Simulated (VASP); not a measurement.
Here is a VASP 6.6.1 calculation.

The input INCAR:

```
PREC     = Normal         # precision mode
ENCUT    = 520            # plane-wave cutoff, eV
EDIFF    = 1E-5           # SCF threshold, eV
ISMEAR   = 0              # smearing method
SIGMA    = 0.15           # smearing width, eV
LREAL    = Auto         
LASPH    = True           # aspherical terms in the spheres
NELM     = 80             # most SCF steps
ALGO     = Fast           # electronic algorithm
ISIF     = 2              # what is computed and relaxed
LWAVE    = False          # write WAVECAR
LCHARG   = False          # write CHGCAR
GGA      = PE             # functional
```

Contents of KPOINTS:

```
regular mesh
0
Gamma
  4 4 4
```

Contents of POSCAR:

```
Cd4TeO3
1.0
    5.4990300000      0.0000000000      0.0000000000
    0.0000000000      5.4990300000      0.0000000000
    0.0000000000      0.0000000000      5.4990300000
Cd Te O
4 1 3
Direct
    0.7151150000      0.7151150000      0.2848850000
    0.2848850000      0.7151150000      0.7151150000
    0.2848850000      0.2848850000      0.2848850000
    0.7151150000      0.2848850000      0.7151150000
    0.0000000000      0.0000000000      0.0000000000
    0.5000000000      0.0000000000      0.5000000000
    0.0000000000      0.5000000000      0.5000000000
    0.5000000000      0.5000000000      0.0000000000
```

Potentials or basis: VASP PAW PBE potentials, release 64 (Cd, Te, O).

Command:

```console
$ cat potpaw_PBE.64/Cd/POTCAR potpaw_PBE.64/Te/POTCAR potpaw_PBE.64/O/POTCAR > POTCAR
$ mpirun -np 1 vasp_std > vasp.out
```

Problem. Predict the pressure.

Solution. 0.0 GPa.

Problem. Predict the band gap on the k mesh.

Solution. None (metal or under the smearing width).

Problem. Estimate the largest force.

Solution. 0.011 eV/Å.

Forces on the atoms (eV/Å):
```
Cd  -0.007 -0.007  0.007
Cd   0.007 -0.007 -0.007
Cd   0.007  0.007  0.007
Cd  -0.007  0.007 -0.007
Te   0.000  0.000  0.000
O    0.000  0.000  0.000
O    0.000  0.000  0.000
O    0.000  0.000  0.000
```

Spin-orbit coupling is left out, which matters for the levels of Te.

Time and hardware: the PBE single point behind this (8 atoms in its input) needed 36 s (wall time) on one MPI rank of Intel Xeon Platinum 8259CL (Skylake/Cascade Lake). The host was shared with other jobs.

Refining the calculation:

The output of the VASP run above holds a warning:

```
You have a (more or less) 'small supercell' and for smaller cells
it is recommended to use the reciprocal-space projection scheme!
The real-space optimization is not efficient for small cells and it
is also less accurate ...
Therefore, set LREAL=.FALSE. in the INCAR file.
```

LREAL = Auto evaluates the projectors on a real-space grid. That approximation is meant to save time in large cells, and LREAL = .FALSE. avoids its error.

So the calculation was run again with this line in the INCAR, and nothing else changed:

```
LREAL = .FALSE.
```

The warning no longer appears.

|  | first run | second run |
| --- | --- | --- |
| largest force on an atom (eV/Å) | 0.011 | 0.002 |

Here the changes are small in absolute terms, which could only be known by checking.

Both runs used VASP 6.6.1, the later one in a build with local bug fixes. The second took 48 s on one core of an Intel Xeon Platinum 8375C, on a shared host.
